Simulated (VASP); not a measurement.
Runs of VASP 6.6.1 on CdSe. The cell holds a slab with vacuum, 16 atoms: a = 4.300 Å, b = 7.020 Å, c = 28.413 Å, α = 90.00°, β = 90.00°, γ = 90.00°. 

```csv
cell,vacuum (Å),gap on the mesh (eV),largest force (eV/Å)
"Pmc2_1, 53.6 Å³/atom",-,0.48,1.31
"Pmc2_1, 64.92 Å³/atom",22,0.48,1.31
"Pmc2_1, 42.28 Å³/atom",10,0.48,1.31
"Pmc2_1, 32.85 Å³/atom",5,0.38,(a)
```

Alike in all rows: task work function; level PBEsol; potentials or basis VASP PAW PBE potentials, release 64 (Cd, Se); no spin polarisation; k mesh 6 × 4 × 1; cutoff (eV) 520; smearing gaussian 0.05 eV.

Fill in the values left out.

(a) 1.22.

Caveats: the PAW data sets were made with another functional, which shifts forces and pressure a little.

A k mesh can miss the band edges, and the runs leave out spin-orbit coupling on Cd, Se.

Run times: 4 timed runs behind this needed 3.4 to 9.3 min of wall time each, on 8 MPI ranks of Intel Xeon Platinum 8488C (Sapphire Rapids). Launch command: `mpirun -np 8 vasp_std > vasp.out`. The hosts were shared, so the times are rough.

A second look at the settings:

There is a warning in the output of one of the VASP runs behind these results (CdSe, PBEsol, 6×4×1 mesh):

```
The minimum charge density times volume of the cell along the axis
of the dipole correction is larger 1E-1, which could mean that your
workfunction is not accurate as there is no field free region in
your cell. Please consider either increasing the size of your cell
along the dipole correction (vacuum dimension) or perhaps
increasing the precision of your calculation.
```

The vacuum is too thin. The density hasn't died away where the dipole correction puts its step in the potential, so the correction isn't reliable.

The run was repeated with 8 Å more vacuum around the slab, and nothing else changed.

The warning no longer appears.

|  | first run | second run |
| --- | --- | --- |
| gap on the k mesh (eV) | 0.38 | 0.48 |
| energy per atom, σ → 0 (eV) | -2.9517 | -2.9458 |
| largest force on an atom (eV/Å) | 1.224 | 1.312 |

With the change the largest force rises by 0.088 eV/Å and the energy per atom rises by 0.0059 eV. As far as this setting goes, the second run's values are the better ones. The other settings are as before, and weren't tested. A separate warning, that VASP found no points to average the vacuum level over, does appear in the second run's output, so the level should be checked against the potential. The second run is a new one, and none of those above.

Both runs used VASP 6.6.1, the later one in a build with local bug fixes that don't change this comparison. The second took 33 min on one core of an Intel Xeon Platinum 8375C, on a shared host.
